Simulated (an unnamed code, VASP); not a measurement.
# SnTe: VASP beside the unnamed code

Wanted: the spread between two codes on one cell, functional and k mesh. The cell is taken from a series of runs on this material, whose earlier steps may have relaxed, scaled, displaced or heated it; both programs get it as it stands.

Program: the unnamed code. Level of theory: plane waves, with VASP 6.6.1 beside it; PBE. Results are calculated unless marked as measured.

## Step 1: The structure

Symmetry: Fm-3m, No. 225, cubic system. Conventional cell: a = 6.410 Å, b = 6.410 Å, c = 6.410 Å, α = 90.00°, β = 90.00°, γ = 90.00°. Sn has 6 Te at 3.21 Å nearest. Te has 6 Sn at 3.21 Å nearest. Farther neighbours and most contacts between anions are not listed.

Structure file:

```xyz
2
Lattice="0.0000 3.2051 3.2051 3.2051 0.0000 3.2051 3.2051 3.2051 0.0000" Properties=species:S:1:pos:R:3 pbc="T T T"
Sn    0.0000    0.0000    0.0000
Te    3.2051    3.2051    3.2051
```

## Step 2: VASP: zone-centre phonons, PBE

Second derivatives magnify differences that forces hide, and they need a tight electronic threshold.

Lines of VASP's logs that name or quote its potential files are left out.

INCAR

```
SYSTEM = SnTe
PREC = Accurate
ENCUT = 500
EDIFF = 1E-08
NELM = 120
ISMEAR = 0
SIGMA = 0.01
LREAL = .FALSE.
ALGO = Normal
GGA = PE
NBANDS = 16
LORBIT = 11
LWAVE = .FALSE.
LCHARG = .FALSE.
ISIF = 2
IBRION = 8
LEPSILON = .TRUE.
LASPH = .TRUE.
GGA_COMPAT = .FALSE.
KPAR = 2
```

POSCAR

```
SnTe
1.0
    0.0000000000      3.2050552839      3.2050552839
    3.2050552839      0.0000000000      3.2050552839
    3.2050552839      3.2050552839      0.0000000000
Sn Te
1 1
Direct
    0.0000000000      0.0000000000      0.0000000000
    0.5000000000      0.5000000000      0.5000000000
```

KPOINTS

```
Automatic mesh
0
Gamma
12 12 12
0 0 0
```

The projector-augmented-wave data sets are Sn_d and Te (PBE family, release 64).

Run with:

```sh
$ mpirun -np 2 vasp_std
```

Numbers of over 12 decimals in the logs are rounded to 6 here.

Log:

```text
[banner, memory and clock lines left out]
running    2 mpi-ranks, on    1 nodes
 distrk:  each k-point on    1 cores,    2 groups
 distr:  one band on    1 cores,    1 groups

 POSCAR found type information on POSCAR SnTe
 POSCAR found :  2 types and       2 ions
 LDA part: xc-table for (Slater+PW92), standard interpolation
 POSCAR, INCAR and KPOINTS ok, starting setup
 FFT: planning ... GRIDC
 FFT: planning ... GRID_SOFT
 FFT: planning ... GRID
 WAVECAR not read
 entering main loop
       N       E                     dE             d eps       ncg     rms          rms(c)
DAV:   1     0.122579537445E+03    0.12258E+03   -0.93840E+03  2336   0.136E+03
DAV:   2     0.231663803082E+01   -0.12026E+03   -0.11783E+03  2584   0.350E+02
DAV:   3    -0.735465077721E+01   -0.96713E+01   -0.96392E+01  2904   0.867E+01
DAV:   4    -0.761957562811E+01   -0.26492E+00   -0.26489E+00  2824   0.157E+01
DAV:   5    -0.763167872945E+01   -0.12103E-01   -0.12103E-01  3448   0.306E+00    0.401E+00
DAV:   6    -0.756333599251E+01    0.68343E-01   -0.17073E-01  3008   0.268E+00    0.249E+00
DAV:   7    -0.756438580401E+01   -0.10498E-02   -0.55839E-02  2880   0.115E+00    0.859E-01
DAV:   8    -0.756530429908E+01   -0.91850E-03   -0.71123E-03  2872   0.706E-01    0.150E-01
DAV:   9    -0.756537138385E+01   -0.67085E-04   -0.71580E-04  3280   0.252E-01    0.419E-02
DAV:  10    -0.756538830175E+01   -0.16918E-04   -0.10466E-04  2848   0.797E-02    0.213E-02
DAV:  11    -0.756539602141E+01   -0.77197E-05   -0.33211E-05  2984   0.413E-02    0.204E-02
DAV:  12    -0.756539600625E+01    0.15162E-07   -0.16368E-06  2720   0.793E-03    0.113E-02
DAV:  13    -0.756539545129E+01    0.55496E-06   -0.35821E-07  2920   0.407E-03    0.400E-03
DAV:  14    -0.756539542202E+01    0.29265E-07   -0.34664E-07  3264   0.548E-03    0.149E-03
DAV:  15    -0.756539545333E+01   -0.31307E-07   -0.24443E-08  2720   0.923E-04    0.119E-03
DAV:  16    -0.756539550829E+01   -0.54955E-07   -0.18410E-09  1592   0.384E-04    0.120E-04
DAV:  17    -0.756539550563E+01    0.26557E-08   -0.29341E-10  1544   0.181E-04
   1 F= -.75653955E+01 E0= -.75653955E+01  d E =-.323556E-07
 Linear response reoptimize wavefunctions to high precision
DAV:   1    -0.756539550256E+01    0.30736E-08   -0.53490E-11  1624   0.725E-05
DAV:   2    -0.756539550260E+01   -0.40473E-10   -0.19199E-11  1496   0.410E-05
 Linear response G [H, r] |phi>, progress :
  Direction:   1
       N       E                     dE             d eps       ncg     rms
RMM:   1    -0.429563989045E+02   -0.42956E+02    0.75281E+02  2577   0.267E+02
RMM:   2    -0.632242278254E+02   -0.20268E+02   -0.23627E+01  4282   0.349E+01
RMM:   3    -0.637409128958E+02   -0.51669E+00   -0.15224E+00  4617   0.962E+00
RMM:   4    -0.637761433329E+02   -0.35230E-01   -0.18911E-01  4803   0.289E+00
RMM:   5    -0.637791230757E+02   -0.29797E-02   -0.28103E-02  5009   0.950E-01
RMM:   6    -0.637793953921E+02   -0.27232E-03   -0.33669E-03  5016   0.319E-01
RMM:   7    -0.637795366130E+02   -0.14122E-03   -0.76610E-04  5274   0.107E-01
RMM:   8    -0.637795291627E+02    0.74503E-05   -0.33774E-04  5453   0.387E-02
RMM:   9    -0.637795187958E+02    0.10367E-04   -0.10133E-03  5549   0.169E-02
RMM:  10    -0.637795332512E+02   -0.14455E-04    0.15393E-03  5372   0.899E-03
RMM:  11    -0.637795352978E+02   -0.20465E-05    0.72454E-04  4997   0.606E-03
RMM:  12    -0.637795324994E+02    0.27983E-05    0.19286E-04  4461   0.492E-03
RMM:  13    -0.637795344976E+02   -0.19981E-05    0.14324E-04  4212   0.445E-03
RMM:  14    -0.637795342897E+02    0.20793E-06    0.23230E-05  4145   0.426E-03
RMM:  15    -0.637795352268E+02   -0.93716E-06    0.90795E-06  4123   0.416E-03
RMM:  16    -0.637795345223E+02    0.70455E-06    0.28556E-05  4082   0.410E-03
 Linear response G [H, r] |phi>, progress :
  Direction:   2
       N       E                     dE             d eps       ncg     rms
RMM:   1    -0.399860849056E+02   -0.39986E+02    0.71436E+02  2547   0.262E+02
RMM:   2    -0.851200332262E+02   -0.45134E+02   -0.22026E+01  4279   0.352E+01
RMM:   3    -0.857892975425E+02   -0.66926E+00   -0.16442E+00  4612   0.989E+00
RMM:   4    -0.858167675377E+02   -0.27470E-01   -0.15907E-01  4804   0.293E+00
RMM:   5    -0.858207187003E+02   -0.39512E-02   -0.26107E-02  5051   0.988E-01
RMM:   6    -0.858211589789E+02   -0.44028E-03   -0.44534E-03  5039   0.316E-01
RMM:   7    -0.858211957856E+02   -0.36807E-04   -0.77164E-04  5244   0.104E-01
RMM:   8    -0.858211780317E+02    0.17754E-04   -0.12195E-03  5423   0.325E-02
RMM:   9    -0.858211831788E+02   -0.51471E-05   -0.70461E-04  5466   0.125E-02
RMM:  10    -0.858211906303E+02   -0.74514E-05    0.28248E-04  5344   0.642E-03
RMM:  11    -0.858211867933E+02    0.38370E-05    0.55058E-04  5012   0.433E-03
RMM:  12    -0.858211869585E+02   -0.16527E-06   -0.90108E-06  4446   0.364E-03
RMM:  13    -0.858211872296E+02   -0.27104E-06    0.20940E-04  4142   0.342E-03
[...]
RMM:   5    -0.764165524507E+02   -0.14685E-02   -0.51222E-03  4584   0.202E-02
RMM:   6    -0.764160999208E+02    0.45253E-03   -0.60554E-04  4543   0.534E-03
RMM:   7    -0.764159932960E+02    0.10662E-03    0.37179E-04  4473   0.168E-03
RMM:   8    -0.764160431667E+02   -0.49871E-04   -0.27596E-03  4032   0.541E-04
RMM:   9    -0.764160469407E+02   -0.37740E-05   -0.15885E-04  3175   0.178E-04
[...]
RMM:   6    -0.805014147359E+02   -0.78928E-01   -0.74575E-03 10230   0.539E-01    0.168E-01
RMM:   7    -0.804979824509E+02    0.34323E-02   -0.55934E-04  9253   0.170E-01    0.543E-02
RMM:   8    -0.804967264286E+02    0.12560E-02    0.20879E-04 10364   0.601E-02    0.275E-02
RMM:   9    -0.804977712892E+02   -0.10449E-02   -0.62344E-05 10328   0.147E-02    0.159E-02
RMM:  10    -0.804973227688E+02    0.44852E-03    0.14856E-04  9402   0.881E-03    0.663E-03
RMM:  11    -0.804975265318E+02   -0.20376E-03    0.71660E-06 10658   0.318E-03    0.825E-04
RMM:  12    -0.804975254373E+02    0.10945E-05    0.26849E-06 10352   0.843E-04    0.729E-04
RMM:  13    -0.804975381968E+02   -0.12760E-04    0.48963E-06 10408   0.312E-04    0.954E-05
RMM:  14    -0.804975310290E+02    0.71678E-05   -0.80379E-06  8405   0.104E-04    0.883E-05
RMM:  15    -0.804975331611E+02   -0.21322E-05    0.27092E-06  4679   0.571E-05    0.243E-05
RMM:  16    -0.804975331437E+02    0.17389E-07    0.53495E-06  2685   0.515E-05    0.977E-06
 change of polarisation eV/A/(eV/A) component  2 :  -132.312   158.178   134.068
 dielectric tensor                  component  2 :  -363.605   435.687   368.428
 Linear response to external field, progress :
  Direction:   3
       N       E                     dE             d eps       ncg     rms          rms(c)
RMM:   1    -0.119884275320E+02   -0.11988E+02   -0.91985E+01  6884   0.805E+00
RMM:   2    -0.803313851668E+02   -0.68343E+02    0.13061E+00  9769   0.192E+00    0.805E+00
RMM:   3    -0.795270460259E+02    0.80434E+00   -0.10485E+00  8798   0.655E+00    0.452E+00
[... 3 lines left out ...]
RMM:   7    -0.804979669395E+02    0.34008E-02   -0.26633E-04  9250   0.170E-01    0.543E-02
RMM:   8    -0.804966233041E+02    0.13436E-02    0.38621E-03 10361   0.601E-02    0.275E-02
RMM:   9    -0.804976724985E+02   -0.10492E-02    0.15031E-03 10336   0.147E-02    0.160E-02
RMM:  10    -0.804972200244E+02    0.45247E-03   -0.22445E-04  9396   0.881E-03    0.662E-03
RMM:  11    -0.804974281901E+02   -0.20817E-03   -0.19204E-04 10659   0.318E-03    0.800E-04
RMM:  12    -0.804974271724E+02    0.10177E-05    0.58584E-05 10426   0.841E-04    0.735E-04
RMM:  13    -0.804974412382E+02   -0.14066E-04   -0.93329E-06 10346   0.307E-04    0.102E-04
RMM:  14    -0.804974336042E+02    0.76341E-05   -0.15636E-05  8426   0.104E-04    0.899E-05
RMM:  15    -0.804974362051E+02   -0.26009E-05   -0.21712E-05  4615   0.567E-05    0.256E-05
RMM:  16    -0.804974355642E+02    0.64088E-06   -0.17950E-06  2644   0.515E-05    0.103E-05
RMM:  17    -0.804974360343E+02   -0.47006E-06   -0.10676E-05  2291   0.514E-05    0.287E-06
 change of polarisation eV/A/(eV/A) component  3 :  -135.231   135.797   158.178
 dielectric tensor                  component  3 :  -371.625   373.182   435.686
 Linear response DOF=           2
 Linear response progress:
  Degree of freedom:   1/  2
       N       E                     dE             d eps       ncg     rms          rms(c)
RMM:   1    -0.215535351906E+00   -0.21554E+00    0.25321E-01  6321   0.102E+01
RMM:   2    -0.220599035146E+00   -0.50637E-02   -0.12459E-02  9150   0.872E-01    0.741E-02
RMM:   3    -0.220425833293E+00    0.17320E-03   -0.99371E-04 10152   0.248E-01    0.396E-02
RMM:   4    -0.220093859940E+00    0.33197E-03   -0.84418E-05 10088   0.743E-02    0.956E-03
RMM:   5    -0.220051036916E+00    0.42823E-04   -0.87510E-06 10331   0.237E-02    0.393E-03
RMM:   6    -0.220051569449E+00   -0.53253E-06   -0.12980E-06 10144   0.844E-03    0.164E-03
RMM:   7    -0.220052896830E+00   -0.13274E-05   -0.33050E-07 10467   0.330E-03    0.645E-04
RMM:   8    -0.220049598160E+00    0.32987E-05    0.12647E-07 10246   0.147E-03    0.173E-04
RMM:   9    -0.220049907609E+00   -0.30945E-06    0.34294E-07 10719   0.613E-04    0.201E-04
RMM:  10    -0.220049847347E+00    0.60262E-07    0.42708E-07 10768   0.284E-04    0.153E-04
RMM:  11    -0.220049923316E+00   -0.75969E-07    0.40345E-07 11157   0.140E-04    0.246E-04
RMM:  12    -0.220049539886E+00    0.38343E-06    0.21454E-07 10160   0.948E-05    0.109E-04
RMM:  13    -0.220049435934E+00    0.10395E-06    0.10687E-07 10781   0.506E-05    0.431E-05
RMM:  14    -0.220049414740E+00    0.21194E-07    0.49280E-08 11059   0.260E-05    0.357E-05
RMM:  15    -0.220049339163E+00    0.75577E-07    0.27286E-08 10007   0.191E-05    0.735E-06
RMM:  16    -0.220049309568E+00    0.29595E-07    0.14274E-08 10582   0.134E-05    0.300E-06
RMM:  17    -0.220049312286E+00   -0.27179E-08    0.49247E-09  8231   0.921E-06    0.151E-06
 first order change of Fermi-energy   0.11053E-03
 force on displaced ion       1 direction 1 :   0.353   0.000   0.000
 Born effective charge ion    1 direction 1 :   1.508   0.000   0.000
 Linear response progress:
  Degree of freedom:   2/  2
       N       E                     dE             d eps       ncg     rms          rms(c)
RMM:   1    -0.472210855481E-01   -0.47221E-01    0.68825E-02 11084   0.826E-01
RMM:   2    -0.479408031771E-01   -0.71972E-03   -0.19477E-03  9806   0.205E-01    0.567E-02
RMM:   3    -0.481695014963E-01   -0.22870E-03   -0.14653E-04  9945   0.577E-02    0.454E-02
RMM:   4    -0.485201027781E-01   -0.35060E-03   -0.28124E-05  9696   0.327E-02    0.591E-03
RMM:   5    -0.485436463320E-01   -0.23544E-04   -0.14853E-06 10119   0.839E-03    0.370E-03
RMM:   6    -0.485377643784E-01    0.58820E-05   -0.16589E-07  9871   0.253E-03    0.719E-04
RMM:   7    -0.485414504432E-01   -0.36861E-05    0.11250E-10  9883   0.756E-04    0.211E-04
RMM:   8    -0.485408516511E-01    0.59879E-06    0.82579E-09 10041   0.240E-04    0.510E-05
RMM:   9    -0.485407218045E-01    0.12985E-06    0.31029E-07 10806   0.636E-05    0.313E-05
RMM:  10    -0.485408207509E-01   -0.98946E-07   -0.24559E-07 10204   0.198E-05    0.330E-06
RMM:  11    -0.485408420681E-01   -0.21317E-07    0.45194E-08 10580   0.714E-06    0.249E-06
RMM:  12    -0.485408346586E-01    0.74095E-08   -0.10678E-08  7693   0.394E-06    0.346E-07
 first order change of Fermi-energy   0.17605E-03
 force on displaced ion       2 direction 1 :   0.370   0.000   0.000
 Born effective charge ion    2 direction 1 :  -1.644   0.000   0.000
 Born effective charges drift removed
 Linear response finished
```

OUTCAR, selected parts (step 2):

```text
ion  position               nearest neighbor table
   1  0.000  0.000  0.000-   2 3.21   2 3.21   2 3.21   2 3.21   2 3.21   2 3.21
   2  0.500  0.500  0.500-   1 3.21   1 3.21   1 3.21   1 3.21   1 3.21   1 3.21

  LATTYP: Found a face centered cubic cell.
 ALAT       =     6.4101105678

 Subroutine GETGRP returns: Found 48 space group operations
 (whereof 48 operations were pure point group operations)

The static configuration has the point symmetry O_h .

 Found     72 irreducible k-points:

   k-points           NKPTS =     72   k-points in BZ     NKDIM =     72   number of bands    NBANDS=     16

   dimension x,y,z NGX =    36 NGY =   36 NGZ =   36
   dimension x,y,z NGXF=    72 NGYF=   72 NGZF=   72

   ENCUT  =  500.0 eV  36.75 Ry    6.06 a.u.   8.26  8.26  8.26*2*pi/ulx,y,z

   NELECT =      20.0000    total number of electrons

 k-points in reciprocal lattice and weights: Automatic mesh
   0.00000000  0.00000000  0.00000000       0.001
   0.08333333  0.00000000  0.00000000       0.005
   0.16666667  0.00000000  0.00000000       0.005
   0.25000000  0.00000000  0.00000000       0.005
   0.33333333  0.00000000  0.00000000       0.005
   0.41666667  0.00000000  0.00000000       0.005
   0.50000000  0.00000000  0.00000000       0.002
   0.08333333  0.08333333  0.00000000       0.003
   0.16666667  0.08333333  0.00000000       0.014
[...]
-0.33333333  0.50000000  0.16666667       0.007
  -0.25000000  0.50000000  0.25000000       0.003

 average (electrostatic) potential at core
       1-101.2054       2 -88.2952

  Total       -0.0078322     -0.0078322     -0.0078322      0.0000000      0.0000000      0.0000000
  in kB       -0.1905713     -0.1905713     -0.1905713      0.0000000      0.0000000      0.0000000
  external PRESSURE =      -0.1905713 kB  Pullay stress =       0.0000000 kB

  energy-cutoff  :      500.00
  volume of cell :       65.85
      direct lattice vectors                 reciprocal lattice vectors
     0.000000000  3.205055284  3.205055284    -0.156003549  0.156003549  0.156003549
     3.205055284  0.000000000  3.205055284     0.156003549 -0.156003549  0.156003549
     3.205055284  3.205055284  0.000000000     0.156003549  0.156003549 -0.156003549

 POSITION                                       TOTAL-FORCE (eV/Angst)
 -----------------------------------------------------------------------------------
      0.00000      0.00000      0.00000         0.000000     -0.000000     -0.000000
      3.20506      3.20506      3.20506        -0.000000      0.000000      0.000000
 -----------------------------------------------------------------------------------
    total drift:                               -0.000000      0.000000      0.000000

 MACROSCOPIC STATIC DIELECTRIC TENSOR (including local field effects in DFT)
 ------------------------------------------------------
         435.686754     0.000000     0.000000
           0.000000   435.686754     0.000000
           0.000000    -0.000000   435.686754
 ------------------------------------------------------

 PIEZOELECTRIC TENSOR (including local field effects)  for field in x, y, z        (C/m^2)
          XX          YY          ZZ          XY          YZ          ZX
  --------------------------------------------------------------------------------
  x     0.00000     0.00000     0.00000     0.00000     0.00000     0.00000
  y     0.00000     0.00000     0.00000     0.00000     0.00000     0.00000
  z     0.00000     0.00000     0.00000     0.00000     0.00000     0.00000

 BORN EFFECTIVE CHARGES (including local field effects) (in |e|, cummulative output)
 ---------------------------------------------------------------------------------
 ion    1
    1     1.91686     0.00000     0.00000
    2     0.00000     1.91686     0.00000
    3     0.00000     0.00000     1.91686
 ion    2
    1    -1.91686     0.00000     0.00000
    2     0.00000    -1.91686     0.00000
    3     0.00000     0.00000    -1.91686

 Eigenvectors and eigenvalues of the dynamical matrix
 ----------------------------------------------------

   1 f  =    0.014174 THz     0.089060 2PiTHz    0.472803 cm-1     0.058620 meV
             X         Y         Z           dx          dy          dz
      0.000000  0.000000  0.000000     0.576571    0.387470    0.105906
      3.205055  3.205055  3.205055     0.583785    0.392318    0.107231

   2 f  =    0.014174 THz     0.089060 2PiTHz    0.472803 cm-1     0.058620 meV
             X         Y         Z           dx          dy          dz
      0.000000  0.000000  0.000000     0.360454   -0.417325   -0.435541
      3.205055  3.205055  3.205055     0.364964   -0.422546   -0.440990

   3 f  =    0.014174 THz     0.089060 2PiTHz    0.472803 cm-1     0.058620 meV
             X         Y         Z           dx          dy          dz
      0.000000  0.000000  0.000000     0.177263   -0.411692    0.541176
      3.205055  3.205055  3.205055     0.179481   -0.416843    0.547947

   4 f/i=    1.197722 THz     7.525511 2PiTHz   39.951715 cm-1     4.953379 meV
             X         Y         Z           dx          dy          dz
      0.000000  0.000000  0.000000     0.000000    0.000000   -0.711489
      3.205055  3.205055  3.205055     0.000000    0.000000    0.702697

   5 f/i=    1.197722 THz     7.525511 2PiTHz   39.951715 cm-1     4.953379 meV
             X         Y         Z           dx          dy          dz
      0.000000  0.000000  0.000000    -0.250532    0.665920    0.000000
      3.205055  3.205055  3.205055     0.247436   -0.657692    0.000000

   6 f/i=    1.197722 THz     7.525511 2PiTHz   39.951715 cm-1     4.953379 meV
             X         Y         Z           dx          dy          dz
      0.000000  0.000000  0.000000     0.665920    0.250532    0.000000
      3.205055  3.205055  3.205055    -0.657692   -0.247436    0.000000

 MACROSCOPIC STATIC DIELECTRIC TENSOR IONIC CONTRIBUTION
 ------------------------------------------------------
           0.000000     0.000000     0.000000
           0.000000     0.000000     0.000000
           0.000000     0.000000     0.000000
 ------------------------------------------------------

 ELASTIC MODULI CONTR FROM IONIC RELAXATION (kBar)
 Direction    XX          YY          ZZ          XY          YZ          ZX
 --------------------------------------------------------------------------------
 XX           0.0000      0.0000      0.0000      0.0000      0.0000      0.0000
 YY           0.0000      0.0000      0.0000      0.0000      0.0000      0.0000
 ZZ           0.0000      0.0000      0.0000      0.0000      0.0000      0.0000
 XY           0.0000      0.0000      0.0000      0.0000      0.0000      0.0000
 YZ           0.0000      0.0000      0.0000      0.0000      0.0000      0.0000
 ZX           0.0000      0.0000      0.0000      0.0000      0.0000      0.0000
 --------------------------------------------------------------------------------

 PIEZOELECTRIC TENSOR IONIC CONTR  for field in x, y, z        (C/m^2)
          XX          YY          ZZ          XY          YZ          ZX
  --------------------------------------------------------------------------------
  x     0.00000     0.00000     0.00000     0.00000     0.00000     0.00000
  y     0.00000     0.00000     0.00000     0.00000     0.00000     0.00000
  z     0.00000     0.00000     0.00000     0.00000     0.00000     0.00000
```

With a direct gap this small, the dielectric response converges slowly with the mesh, so tensor and charges are uncertain; a mesh that holds the point of the least gap tends to give too large a tensor. With imaginary modes the cell is no minimum, so the ionic parts of its dielectric, piezoelectric and elastic tensors have no meaning.

## A fault in the set-up: too coarse a k mesh for the dielectric tensor

The dielectric tensor of VASP's phonon run in step 2 comes from a 12×12×12 mesh. It converges far more slowly with the k mesh than the energy does, because the transitions with the least energy weigh most and often lie in a small part of the zone. VASP doesn't warn of that, so only denser meshes can show it.

The rerun has a denser mesh (without the modes, to save time). Changes to INCAR:

```diff
-IBRION = 8
-KPAR = 2
```

KPOINTS:

```
Automatic mesh
0
Gamma
48 48 48
0 0 0
```

The runs side by side:

| run | k mesh | ε∞ xx | Born charge xx of the first Sn (e) | Born charge xx of the first Te (e) |
| --- | --- | --- | --- | --- |
| first run | 12×12×12 | 435.687 | 1.917 | -1.917 |
| the same again | 12×12×12 | 435.687 | 1.917 | -1.917 |
| test | 18×18×18 | 165.820 | 5.640 | -5.640 |
| test | 24×24×24 | 100.247 | 6.541 | -6.541 |
| test | 36×36×36 | 67.475 | 6.987 | -6.987 |
| rerun | 48×48×48 | 60.014 | 7.086 | -7.086 |

The series hasn't fully settled: in its last step ε∞ xx goes from 67.475 to 60.014 (-11.1 %) and the Born charge xx of the first Sn goes from 6.987 to 7.086 e (+1.4 %), so the rerun is still uncertain by at least that much. The first run was on 2 MPI ranks of Intel Xeon Platinum 8259CL at 2.50GHz (Skylake/Cascade Lake), shared host. The new runs used another build of VASP 6.6.1, and the rerun was on 8 MPI ranks of AMD EPYC (Zen 4) in a virtual machine, shared host.

ε∞ xx goes from 435.687 to 60.014 (-86.2 %), the Born charge xx of the first Sn goes from 1.917 to 7.086 e (+269.6 %) and the Born charge xx of the first Te goes from -1.917 to -7.086 e (+269.6 %). The new values replace the first ones. The other numbers above are still those of the first settings.

[end of part 1 of 2]

[Lines on the potential files, build, host, timing and source positions are cut from VASP's logs without a mark.]

[Logs are printed without paths, hosts, clocks, repeated set-up lines and the standing remarks that a program may print on its own settings, such as how far it seeks lower states.]

[Hosts, paths, dates, database ids (printed as entryN), source tags and the programs' standing remarks are cut or masked in the printed files.]

[VASP runs that did not converge can be left out without a line of their own.]
